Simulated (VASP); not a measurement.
# A VASP study of HfS2 (PBE): structure first, properties next

Aim: relax HfS2 with PBE, compute its properties on that cell and hold them against experiment. The steps: full relaxation (PBE), second relaxation, density, ELF and potential (PBE), band structure (PBE), density of states (PBE), zone-centre phonons (PBE), response to an electric field (PBE) and optical spectrum (PBE). The start is a computed cell from the Materials Project.

Main program and level: VASP 6.6.1; PBE; plane waves and PAW (Hf_pv, S).

**Measured values to reproduce.**

“Stress-Tuned Optical Transitions in Layered 1T-MX2 (M=Hf, Zr, Sn; X=S, Se) Crystals” (2022, pmc:9565717) quotes from earlier work for HfS2, 1T layered (bulk crystal): lattice constant a (a, quoted experimental value) 3.63 Å [Literature value; measurement temperature not stated.]; lattice constant c (c, quoted experimental value) 5.86 Å [Literature value; measurement temperature not stated.].

“The effect of temperature and excitation energy on Raman scattering in bulk HfS2” (2022, arxiv:2212.05924) reports for HfS2, 1T, by Raman scattering, 1.96 eV excitation (CVT-grown single crystal with iodine transport agent, 300 K): Raman mode (Eg (in-plane) at Gamma) 260.8 cm⁻¹; Raman mode (A1g (out-of-plane) at Gamma) 337.4 cm⁻¹.

This is a report of a sequence of runs, with most program output left out.

## 1. The structure

Before any relaxation, the start is as follows. The structure is trigonal, space group P-3m1 (No. 164). Conventional cell: a = 3.640 Å, b = 3.640 Å, c = 6.056 Å, α = 90.00°, β = 90.00°, γ = 120.00°. Nearest to Hf lie 6 S at 2.54 Å. Nearest to S lie 3 Hf at 2.54 Å. Farther neighbours and most contacts between anions are not listed.

## 2. Full relaxation (PBE)

The start need not lie at this functional's minimum. ISIF = 3 frees volume, shape and positions, and EDIFFG sets the threshold on forces and stress at which the search stops. PBE, the usual starting point, adds the gradient of the density.

Contents of INCAR:

```
SYSTEM = HfS2
PREC = Accurate
ENCUT = 400
EDIFF = 1E-06
NELM = 100
ISMEAR = 0
SIGMA = 0.05
LREAL = .FALSE.
ALGO = Normal
GGA = PE
NBANDS = 17
LORBIT = 11
LWAVE = .FALSE.
LCHARG = .FALSE.
KPAR = 2
IBRION = 2
NSW = 60
ISIF = 3
EDIFFG = -0.01
```

Contents of POSCAR:

```
HfS2
1.0
    3.6396641800      0.0000000000      0.0000000000
   -1.8198320900      3.1520416411      0.0000000000
    0.0000000000      0.0000000000      6.0555624700
Hf S
1 2
Direct
    0.0000000000      0.0000000000      0.0000000000
    0.6666666700      0.3333333300      0.7639520500
    0.3333333300      0.6666666700      0.2360479500
```

Contents of KPOINTS:

```
Automatic mesh
0
Gamma
6 6 3
0 0 0
```

The projector-augmented-wave data sets are Hf_pv and S (PBE family, release 64).

Launch:

```bash
$ mpirun -np 2 vasp_std
```

Run time: 2.5 min. Hardware: 2 MPI ranks of AMD EPYC 7R43, shared host; peak memory 0.26 GiB.

The gap is read at the computed k points alone, so it is an upper bound if they miss the band edges. The bonds form layers, held to each other by dispersion, which PBE lacks, so the spacing between them is unreliable. Harder data sets than Hf_pv exist (the GW ones), and pressures, volumes and forces can shift noticeably with them. After so large a change of volume the plane waves of the start cell no longer fit, so the final stress carries a basis-set error. The run keeps the 12 symmetry operations of its start, so it cannot find a distortion of lower symmetry.

Relaxation path:

```csv
step,energy less that of the first step (eV),largest force (eV/Å),pressure (GPa),volume (Å³)
1,0.0000,0.1422,1.36,69.47
2,0.0017,0.2969,-1.56,71.47
3,-0.0045,0.0631,-0.03,70.38
4,-0.0057,0.0750,0.02,70.48
5,-0.0074,0.1102,0.16,70.76
6,-0.0085,0.0991,0.16,70.99
7,-0.0113,0.0641,0.15,71.68
8,-0.0148,0.0080,0.17,73.05
9,-0.0142,0.1625,0.33,75.84
10,-0.0156,0.0937,0.28,74.47
11,-0.0164,0.0497,0.00,75.00
12,-0.0168,0.0015,-0.31,75.64
13,-0.0176,0.0054,-0.21,75.81
14,-0.0182,0.0127,-0.01,76.13
15,-0.0182,0.0131,0.00,76.15
16,-0.0182,0.0133,0.02,76.16
17,-0.0182,0.0099,0.01,76.18
```

```csv
"conventional cell, symmetrised",before,after,change
a (Å),3.640,3.647,+0.2 %
b (Å),3.640,3.647,+0.2 %
c (Å),6.056,6.614,+9.2 %
volume (Å³/atom),23.16,25.39,+9.7 %
```

The atoms that moved most (Å, as changes of fractional coordinates times the final cell):

```csv
atom,dx,dy,dz,length
S3,0.000,0.000,-0.118,0.118
S2,0.000,0.000,0.118,0.118
```

The relaxed structure:

```cif
data_structure
_symmetry_space_group_name_H-M 'P 1'
_symmetry_Int_Tables_number 1
_cell_length_a 3.6468
_cell_length_b 3.6468
_cell_length_c 6.6140
_cell_angle_alpha 90.000
_cell_angle_beta 90.000
_cell_angle_gamma 120.000
_cell_volume 76.18
loop_
_atom_site_label
_atom_site_type_symbol
_atom_site_fract_x
_atom_site_fract_y
_atom_site_fract_z
_atom_site_occupancy
Hf1 Hf 0.00000 0.00000 0.00000 1
S2 S 0.66667 0.33333 0.78185 1
S3 S 0.33333 0.66667 0.21815 1
```

A gap read on the k-mesh alone can miss the band edges.

Numbers from this step:

```yaml
electrons: 22
bands: 17
irreducible_k_points: 17
symmetry_operations: 12
free_energy_toten: -22.91 eV
fermi_energy: 2.337 eV
pressure: 0.01196 GPa
metallic: no
valence_top_at_k: 0, 0, 0
conduction_bottom_at_k: 0.5, 0, 0.3333
least_direct_gap_at_k: 0, 0, 0
scf_cycles_over_all_ionic_steps: 125
gap_on_the_k_mesh: 1.277 eV
least_direct_gap_on_the_k_mesh: 2.075 eV
```

It ends with a largest force of 0.010 eV/Å and a pressure of 0.01 GPa.

## 3. Second relaxation

The basis stayed that of the start cell while the cell moved. A rerun from the cell reached resets it; the error of the finite cutoff stays.

INCAR is that of step 2.

Contents of POSCAR:

```
HfS2
1.0
    3.6468124521      0.0000000000      0.0000000000
   -1.8234062261      3.1582322264      0.0000000000
    0.0000000000      0.0000000000      6.6140499468
Hf S
1 2
Direct
    0.0000000000      0.0000000000      0.0000000000
    0.6666666700      0.3333333300      0.7818515312
    0.3333333300      0.6666666700      0.2181484688
```

KPOINTS is that of step 2.

Launch:

```bash
$ mpirun -np 2 vasp_std
```

It took 23 s on 2 MPI ranks; peak memory 0.27 GiB.

Little changed from the start: no atom moved by 0.005 Å and no cell edge by 0.1 %.

Numbers from this step:

| Quantity | Value |
| --- | --- |
| free energy (TOTEN) | -22.92 eV |
| Fermi energy | 2.338 eV |
| pressure | 0.03397 GPa |
| SCF cycles over all ionic steps | 17 |
| gap on the k-mesh | 1.279 eV |

It ends with a largest force of 0.005 eV/Å and a pressure of 0.03 GPa. The volume moved by under 0.01 %, so the volume is settled.

## 4. Density, ELF and potential (PBE)

The relaxed cell gets a fresh self-consistent run, on a basis set for its own volume, to fix the density and to check the remaining stress.

INCAR: that of step 3 with these lines changed.

```diff
@@ -13,7 +13,5 @@
 LWAVE = .FALSE.
-LCHARG = .FALSE.
-KPAR = 2
-IBRION = 2
-NSW = 60
-ISIF = 3
-EDIFFG = -0.01
+LCHARG = .TRUE.
+ISIF = 2
+LELF = .TRUE.
+LVHAR = .TRUE.
```

Contents of POSCAR:

```
HfS2
1.0
    3.6470469358      0.0000000000      0.0000000000
   -1.8235234679      3.1584352952      0.0000000000
    0.0000000000      0.0000000000      6.6137491155
Hf S
1 2
Direct
    0.0000000000      0.0000000000      0.0000000000
    0.6666666700      0.3333333300      0.7819322639
    0.3333333300      0.6666666700      0.2180677361
```

KPOINTS is that of step 3.

Launch:

```bash
$ mpirun -np 2 vasp_std
```

Elapsed: 23 s, on 2 MPI ranks; peak memory 0.21 GiB.

This step gave:

```yaml
scf_cycles: 14
bands: 18
fermi_energy: 2.231 eV
pressure: 0.02334 GPa
```

Valence electrons inside each PAW sphere by angular momentum. Sphere charges, by row:

```csv
atom,s (e),p (e),d (e),tot (e)
Hf1,0.309,6.516,1.415,8.24
S2,1.34,2.428,0,3.768
S3,1.34,2.428,0,3.768
```

Electrostatic potential energy in the ac plane at fractional y = 0.000, with atoms of Hf within 0.2 Å of it. With pseudopotentials it is smooth inside the atoms' cores, unlike the true potential.

Ten even steps from '0' (-23 eV) to '9' (6 eV), each cell a mean:
```
00124788864200
01235788875310
22356788876432
44577877777654
67788877788777
88888877788888
99999888889999
99999999999999
99999999999999
99999999999999
99999999999999
99999999999999
99999999999999
99999999999999
99999999999999
99999999999999
99999888899999
88888877888888
77888877788887
55677777787765
23457788876533
11246788875321
00135788864200
00024688764200
```
Columns run along a (3.6 Å; values clipped at the 3rd and 97th percentile), rows up along c (6.6 Å). Atoms in or near the plane, at fractional coordinates: Hf at (0.00, 0.00).

Valence density in the ac plane at fractional y = 0.000, with atoms of Hf within 0.2 Å of it. It is the smooth field of the valence electrons, not physical close to the nuclei.

Ten steps, logarithmic in the rise over the least value, from '_' (0.0 e/Å³) to '@' (3.5 e/Å³), each cell a mean:
```
@@@@%%##++--------==++##@@@@
@@@@%%**==============**%%@@
####**++==============++**##
============++++++==========
--------==++++++++====------
::::::--====++++++====--::::
....::::--==========--::::..
......::::----------::......
______....::::::::::....____
________..............______
____________________________
____________________________
____________________________
__________..........________
______....::::::::......____
__......::--------::::......
....::::----======----::....
::::::--====++++====----::::
::::----====++++++====----::
==========++++++++==========
****++========++========++**
%%%%##++==============**##%%
@@@@%%**====------==++##@@@@
@@@@@@##++--------==++%%@@@@
```
Columns run along a (3.6 Å), rows up along c (6.6 Å). Atoms in or near the plane, at fractional coordinates: Hf at (0.00, 0.00).

ELF in the ac plane at fractional y = 0.000, with atoms of Hf within 0.2 Å of it. It is the smooth field of the valence electrons, not physical close to the nuclei.

Ten even steps from '_' (0.00) to '@' (0.79), each cell a mean:
```
__::++==::..----::..::++==..
--++++--::--++**++--::==++==
====--::--**%%%%%%**--::====
......--**%%@@@@@@%%++::....
____..++%%@@@@@@@@@@##--..__
__..::++%%@@@@@@@@@@##==::__
____::++##@@@@@@@@%%##==..__
____..--++##%%@@%%##++::..__
______::==**####**++--..____
________..::--==--::..______
____________________________
____________________________
____________________________
________....::::::..________
______..--++******==::..____
____..--++##%%%%%%##++::____
____..==##%%@@@@@@%%**--..__
__..::++%%@@@@@@@@@@##==::__
____::++%%@@@@@@@@@@##==..__
......--##@@@@@@@@%%**::....
==--::::==##%%@@%%**--::----
==++++--::==**##**==::==++++
..::++==::::--==--..::++++::
__..====::..::::::..::++--__
```
Columns run along a (3.6 Å), rows up along c (6.6 Å). Atoms in or near the plane, at fractional coordinates: Hf at (0.00, 0.00).

In this run the pressure is 0.02 GPa, small enough to go on.

## 5. Band structure (PBE)

Levels along the symmetry lines show where the bands peak and cross; KPOINTS_OPT computes them in the converged potential.

Contents of INCAR:

```
SYSTEM = HfS2
PREC = Accurate
ENCUT = 400
EDIFF = 1E-06
NELM = 100
ISMEAR = 0
SIGMA = 0.05
LREAL = .FALSE.
ALGO = Normal
GGA = PE
NBANDS = 24
LORBIT = 11
LWAVE = .FALSE.
LCHARG = .FALSE.
KPAR = 2
```

POSCAR is that of step 4.

KPOINTS is that of step 4.

Contents of KPOINTS_OPT:

```
Line mode
16
Line-mode
Reciprocal
  0.00000000   0.00000000   0.00000000 GAMMA
  0.50000000   0.00000000   0.00000000 M

  0.50000000   0.00000000   0.00000000 M
  0.33333333   0.33333333   0.00000000 K

  0.33333333   0.33333333   0.00000000 K
  0.00000000   0.00000000   0.00000000 GAMMA

  0.00000000   0.00000000   0.00000000 GAMMA
  0.00000000   0.00000000   0.50000000 A

  0.00000000   0.00000000   0.50000000 A
  0.50000000   0.00000000   0.50000000 L

  0.50000000   0.00000000   0.50000000 L
  0.33333333   0.33333333   0.50000000 H

  0.33333333   0.33333333   0.50000000 H
  0.00000000   0.00000000   0.50000000 A

  0.50000000   0.00000000   0.50000000 L
  0.50000000   0.00000000   0.00000000 M

  0.33333333   0.33333333   0.00000000 K
  0.33333333   0.33333333   0.50000000 H
```

Launch:

```bash
$ mpirun -np 2 vasp_std
```

Wall time 1.8 min (2 MPI ranks); peak memory 0.3 GiB; 3.6 min of CPU time.

Spin-orbit coupling is off here; with elements this heavy it splits and shifts levels by tenths of an eV or more.

Numbers from this step:

```
bands                             : 24
Fermi energy                      : 2.321 eV
pressure                          : 0.02404 GPa
least gap on mesh and path        : 1.247 eV
least direct gap on mesh and path : 2.075 eV
conduction bottom at k            : 0.5, 0, 0.5
```

Electronic bands along the path, in eV, zero at the valence-band top; v1 is the highest filled band, c1 the lowest empty one:

```csv
point,v4,v3,v2,v1,c1,c2,c3,c4
Γ,-2.61,-0.38,0.00,0.00,2.08,2.08,2.71,5.33
0.47 of the way,-2.37,-2.28,-0.84,-0.32,1.78,3.23,3.49,5.26
M,-2.36,-2.26,-1.46,-1.09,1.36,4.09,4.12,6.34
0.47 of the way,-2.31,-2.19,-1.88,-1.43,2.12,3.86,3.93,5.68
K,-3.35,-1.88,-1.88,-1.66,2.73,3.72,3.72,5.78
0.47 of the way,-2.81,-2.18,-1.63,-0.55,2.38,2.85,4.13,4.96
Γ,-2.61,-0.38,0.00,0.00,2.08,2.08,2.71,5.33
0.47 of the way,-2.61,-0.78,-0.01,-0.01,2.07,2.07,2.84,5.73
A,-2.60,-1.27,-0.03,-0.03,2.07,2.07,2.94,5.79
0.47 of the way,-2.38,-2.13,-0.84,-0.62,1.72,3.24,3.78,4.92
L,-2.40,-2.22,-1.06,-1.03,1.25,4.09,4.15,6.03
0.47 of the way,-2.32,-2.24,-1.77,-1.20,1.97,3.88,3.93,5.66
H,-3.41,-1.82,-1.77,-1.77,2.81,3.54,3.54,6.11
0.47 of the way,-2.53,-2.05,-1.66,-0.67,2.49,2.62,4.19,5.17
A,-2.60,-1.27,-0.03,-0.03,2.07,2.07,2.94,5.79
jump to L,-2.40,-2.22,-1.06,-1.03,1.25,4.09,4.15,6.03
0.47 of the way,-2.38,-2.24,-1.23,-1.05,1.30,4.09,4.14,6.03
M,-2.36,-2.26,-1.46,-1.09,1.36,4.09,4.12,6.34
jump to K,-3.35,-1.88,-1.88,-1.66,2.73,3.72,3.72,5.78
0.47 of the way,-3.38,-1.83,-1.83,-1.73,2.77,3.63,3.63,5.92
H,-3.41,-1.82,-1.77,-1.77,2.81,3.54,3.54,6.11
```

Of the projections kept (Hf, S), the largest for each band there; the rest of the weight can lie on other orbitals:

```csv
point,v4,v3,v2,v1,c1,c2,c3,c4
Γ,S 0.54,S 0.98,S 0.93,S 0.93,Hf 0.98,Hf 0.98,Hf 0.89,S 0.68
M,S 0.59,S 0.65,S 0.86,S 0.82,Hf 0.80,Hf 1.00,Hf 0.97,Hf 0.72
K,S 0.62,S 0.73,S 0.73,S 0.77,Hf 0.99,Hf 0.80,Hf 0.80,Hf 0.88
Γ,S 0.54,S 0.98,S 0.93,S 0.93,Hf 0.98,Hf 0.98,Hf 0.89,S 0.68
A,S 0.53,S 0.97,S 0.93,S 0.93,Hf 0.98,Hf 0.98,Hf 0.83,Hf 0.63
L,S 0.59,S 0.66,S 0.86,S 0.82,Hf 0.84,Hf 1.00,Hf 0.98,Hf 0.62
```

The path lowers the gap by 0.03 eV against the mesh alone, so a band edge lies off the mesh.

## 6. Density of states (PBE)

Here the states are counted by energy and projected on the atoms. The mesh is finer than in the run before.

INCAR: that of step 5 with these lines changed.

```diff
@@ -5,3 +5,3 @@
 NELM = 100
-ISMEAR = 0
+ISMEAR = -5
 SIGMA = 0.05
@@ -15 +15,2 @@
 KPAR = 2
+NEDOS = 2001
```

POSCAR is that of step 5.

Contents of KPOINTS:

```
Automatic mesh
0
Gamma
9 9 5
0 0 0
```

Launch:

```bash
$ mpirun -np 2 vasp_std
```

Run time: 47 s. Hardware: 2 MPI ranks; peak memory 0.33 GiB.

This step gave:

- irreducible k-points: 50
- free energy (TOTEN): -22.93 eV
- Fermi energy: 2.011 eV
- pressure: -0.03466 GPa
- conduction bottom at k: 0, 0.4444, 0.4
- gap on the k-mesh: 1.276 eV
- least direct gap on the k-mesh: 2.083 eV

The density of states has structure finer than the step of the table below, so its rows give means over 1 eV, whole bins alone (the curve runs from -12.0 to 8.37 eV). Peaks (eV: height): total -11.4: 15.8, -11.3: 12.1, -2.5: 7.61, 4.1: 8.66; S p -2.5: 2.91, -2.4: 2.63, -2.2: 2.93, -2.1: 2.89; Hf d -2.5: 1.71, 2.5: 1.78, 4.1: 6.18, 5.6: 2.04; S s -11.7: 3.83, -11.4: 10.4, -11.3: 7.96.

States under -12.0 eV and over 8.4 eV are left out. Table of density of states by energy, zero at the valence-band top; means over each step; values in states/eV/cell:

```csv
energy (eV),total,S p,Hf d,S s
-11,2.62,0.00880,0.0649,1.72
-10,0,0,0,0
-9,0,0,0,0
-8,0,0,0,0
-7,0,0,0,0
-6,0,0,0,0
-5,0.131,0.0391,0.0105,0.00153
-4,1.82,0.565,0.148,0.0543
-3,3.00,1.08,0.427,0.0218
-2,3.84,1.55,0.597,0.0357
-1,2.84,1.38,0.142,0.0184
0,0.467,0.257,0.0114,9.2e-4
1,0.123,0.0127,0.0573,0.00106
2,1.73,0.158,0.907,0.00960
3,1.49,0.172,0.841,0.00321
4,2.49,0.170,1.70,0.00427
5,1.25,0.113,0.568,0.0520
6,2.44,0.274,1.05,0.0734
7,1.94,0.188,0.385,0.102
```

The gap on this mesh is 1.28 eV. In the top eV of the valence band the largest shares in the PAW spheres are S p 52 %. The rest lies in smaller channels or between the spheres.

## 7. Zone-centre phonons (PBE)

Zone-centre modes test whether the atoms sit at a minimum within this cell. IBRION = 8 takes the force constants from linear response, which needs tightly converged orbitals.

Contents of INCAR:

```
SYSTEM = HfS2
PREC = Accurate
ENCUT = 400
EDIFF = 1E-08
NELM = 100
ISMEAR = 0
SIGMA = 0.05
LREAL = .FALSE.
ALGO = Normal
GGA = PE
NBANDS = 17
LORBIT = 11
LWAVE = .FALSE.
LCHARG = .FALSE.
KPAR = 2
IBRION = 8
LEPSILON = .TRUE.
ISIF = 2
```

POSCAR is that of step 6.

Contents of KPOINTS:

```
Automatic mesh
0
Gamma
6 6 3
0 0 0
```

Launch:

```bash
$ mpirun -np 2 vasp_std
```

Wall time 6.6 min (2 MPI ranks); peak memory 0.46 GiB.

Energies printed during the response cycles are not total energies of the cell. The dielectric response converges more slowly with the mesh than energies do, so tensor and charges may still move on a finer one.

This step gave:

```yaml
bands: 17
irreducible_k_points: 17
pressure_of_the_cell: 0.02094 GPa
largest_force_of_the_cell: 0.005255 eV/Å
fermi_energy: 2.338 eV
conduction_bottom_at_k: 0.5, 0, 0.3333
gap_on_the_k_mesh: 1.279 eV
least_direct_gap_on_the_k_mesh: 2.075 eV
```

Electronic dielectric tensor with local fields:

```
10.37  0.00  0.00
 0.00 10.37  0.00
 0.00  0.00  3.55
```

Ionic part of the static dielectric tensor:

```
40.11  0.00  0.00
 0.00 40.11  0.00
 0.00  0.00  0.31
```

Born effective charge (e), principal values of the symmetric part by kind of site:

```csv
atom,atoms with these values,low,middle,high,mean
Hf1,1,1.45,7.35,7.35,5.38
S2,2,-3.67,-3.67,-0.72,-2.69
```

In full for Hf1:

```
7.35 0.00 0.00
0.00 7.35 0.00
0.00 0.00 1.45
```

Lines of the infrared spectrum (strongest = 100):

```csv
position (cm⁻¹),lines merged,"squared mode dipole, relative"
136,2,100
252,2,0.0
303,1,1.9
316,1,0.0
```

Transverse limit, no LO-TO splitting. The modes at Γ (shares of kinetic energy by element, %):

```csv
mode,frequency (cm⁻¹),symmetry,IR,Hf %,S %
1,-0.2,acoustic,2.5e-6,74,26
2,-0.2,acoustic,2.5e-6,74,26
3,0.0,acoustic,1.1e-9,74,26
4,136.0,Eu,1.1,26,74
5,136.0,Eu,1.1,26,74
6,252.0,Eg,0,0,100
7,252.0,Eg,0,0,100
8,302.8,A2u,0.044,26,74
9,316.1,A1g,0,0,100
```

Displacements in mode 4 (136.0 cm⁻¹), the largest set to 1:
```
Hf1 -0.36  0.00  0.00
S2   1.00  0.00  0.00
S3   1.00  0.00  0.00
```

Displacements in mode 9 (316.1 cm⁻¹), the largest set to 1:
```
Hf1  0.00  0.00  0.00
S2   0.00  0.00 -1.00
S3   0.00  0.00  1.00
```

The Born charges sum to zero; the printed set may have that rule imposed, so this is no test. By the characters of their eigenvectors the optical modes sort into (cm⁻¹) Raman active: Eg 252, A1g 316; infrared active: Eu 136, A2u 303. With a centre of inversion no mode is active in both.

## 8. Response to an electric field (PBE)

The response to a static field gives the electronic dielectric tensor and the Born charges. It needs tightly converged orbitals, hence the small EDIFF.

INCAR: that of step 7 with these lines changed.

```diff
@@ -6,3 +6,3 @@
 ISMEAR = 0
-SIGMA = 0.05
+SIGMA = 0.01
 LREAL = .FALSE.
@@ -15,4 +15,2 @@
 KPAR = 2
-IBRION = 8
 LEPSILON = .TRUE.
-ISIF = 2
```

POSCAR is that of step 7.

Contents of KPOINTS:

```
Automatic mesh
0
Gamma
7 7 4
0 0 0
```

Launch:

```bash
$ mpirun -np 2 vasp_std
```

The job ended after 4.4 min (2 MPI ranks; peak memory 0.49 GiB; 8.8 min of CPU time).

This step gave:

| Item | Value |
| --- | --- |
| irreducible k-points | 28 |
| Fermi energy | 2.125 eV |
| pressure | -0.01486 GPa |
| conduction bottom at k | 0.4286, 0, 0.5 |
| least direct gap at k | 0, 0.2857, 0.25 |
| gap on the k-mesh | 1.286 eV |
| least direct gap on the k-mesh | 2.06 eV |

## Going back: LASPH was left off and too coarse a k mesh for the dielectric tensor

The input of the phonon run in step 7 doesn't set LASPH, which is off by default. Inside the PAW spheres, exchange and correlation then miss part of what the density's non-spherical shape contributes. That usually matters most for d and f shells, such as those of Hf, and VASP doesn't warn of it.

The dielectric tensor of the same run comes from a 6×6×3 mesh. It converges far more slowly with the k mesh than the energy does, because the transitions with the least energy weigh most and often lie in a small part of the zone. VASP doesn't warn of that, so only denser meshes can show it.

The rerun turns LASPH on and has a denser mesh (without the modes, to save time). Changes to INCAR:

```diff
-IBRION = 8
+LASPH = .TRUE.
```

KPOINTS:

```
Automatic mesh
0
Gamma
18 18 9
0 0 0
```

VASP rounds the bands to 24 for these ranks. The runs of the test:

| run | LASPH | k mesh | ε∞ xx | Born charge xx of the first Hf (e) | Born charge zz of the first Hf (e) | Born charge xx of the first S (e) | wall time |
| --- | --- | --- | --- | --- | --- | --- | --- |
| first run | off | 6×6×3 | 10.367 | 7.350 | 1.446 | -3.675 | 6.6 min |
| the same again | off | 6×6×3 | 10.368 | 7.350 | 1.446 | -3.675 | 75 s |
| test | on | 9×9×5 | 9.207 | 6.811 | 1.424 | -3.405 | 83 s |
| test | on | 12×12×6 | 8.956 | 6.729 | 1.421 | -3.364 | 2.3 min |
| rerun | on | 18×18×9 | 8.897 | 6.714 | 1.422 | -3.357 | 5.7 min |

The last two rows agree within 0.060 in ε∞ and 0.015 e, so these results are converged in these settings to about that. The first run was on 2 MPI ranks of AMD EPYC 7R43 (Zen 3), shared host. The new runs used another build of VASP 6.6.1, on 16 MPI ranks of AMD EPYC (Zen 3) in a virtual machine, shared host.

ε∞ xx goes from 10.367 to 8.897 (-14.2 %), the Born charge xx of the first Hf goes from 7.350 to 6.714 e (-8.6 %) and the Born charge xx of the first S goes from -3.675 to -3.357 e (-8.6 %). These values supersede the first ones. Other numbers and conclusions above still rest on the first settings, and may be off too.

(Continued in part 2 of 2.)

[Lines on the potential files, build, host, timing and source positions are cut from VASP's logs without a mark.]

[Logs are printed without paths, hosts, clocks, repeated set-up lines and the standing remarks that a program may print on its own settings, such as how far it seeks lower states.]

[Hosts, paths, dates, database ids (printed as entryN), source tags and the programs' standing remarks are cut or masked in the printed files.]

[A measured line is paired with the nearest computed mode of its activity, which favours agreement.]

[In band tables of VASP the shares of atoms and orbitals are scaled to a sum of 1 inside the atoms' spheres.]
